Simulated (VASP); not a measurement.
Here is a VASP 6.6.1 calculation.

The input INCAR:

```
ALGO = Normal
EDIFF = 1E-6
ENCUT = 600
GGA_COMPAT = False
ISIF = 2
ISMEAR = 0
LASPH = True
LCHARG = False
LREAL = False
LWAVE = False
NBANDS = 24
NELM = 120
PREC = Accurate
SIGMA = 0.05
```

File KPOINTS:

```
k-points
0
Gamma
  12 12 6
```

The input POSCAR:

```
MgO
1.0
    3.7555867050      0.0000000000      0.0000000000
   -1.8777933525      3.2524334926      0.0000000000
    0.0000000000      0.0000000000      3.6005267763
Mg O
2 2
Direct
    0.6666666667      0.3333333333      0.7500000000
    0.3333333333      0.6666666667      0.2500000000
    0.6666666667      0.3333333333      0.2500000000
    0.3333333333      0.6666666667      0.7500000000
```

Potentials or basis: VASP PAW LDA potentials, release 64 (Mg_sv, O).

The run is started by

```bash
$ cat potpaw_LDA.64/Mg_sv/POTCAR potpaw_LDA.64/O/POTCAR > POTCAR
$ mpirun -np 1 vasp_std > vasp.out
```

Q: Estimate the band gap on the k mesh.

A: 3.23 eV, indirect (least direct gap 3.47 eV).

Q: Estimate the pressure.

A: 14.5 GPa.

Stress tensor (GPa, compression positive):
```
-8.46  0.00  0.00
 0.00 -8.46  0.00
 0.00  0.00 60.40
```

Caveat: the cutoff is under 1.25 times the usual one of these potentials, so pressure, stress and relaxed cells hold a basis-set (Pulay) error. A k mesh can miss the band edges.

A second look at the settings:

A setting needs another look in the VASP run above. ENCUT = 600 eV leaves little margin over the default cutoff (ENMAX) of the Mg_sv potential. An incomplete basis shows most in the stress, where it acts as a false pressure (Pulay stress), and so also in a relaxed cell. The usual choice for stresses is about 1.3 times the largest ENMAX.

The run was repeated with this line in the INCAR, and nothing else changed:

```
ENCUT = 650
```

|  | first run | second run |
| --- | --- | --- |
| pressure (GPa) | 14.49 | 14.16 |
| gap on the k mesh (eV) | 3.23 | 3.23 |

With the change the pressure falls by 0.33 GPa. As far as this setting goes, the second run's values are the better ones. The other settings and the input cell are as before, and weren't tested.

Both runs used VASP 6.6.1, the later one in a build with local bug fixes that don't change this comparison. The second took 50 s on one core of an Intel Xeon 6975P-C, on a shared host.
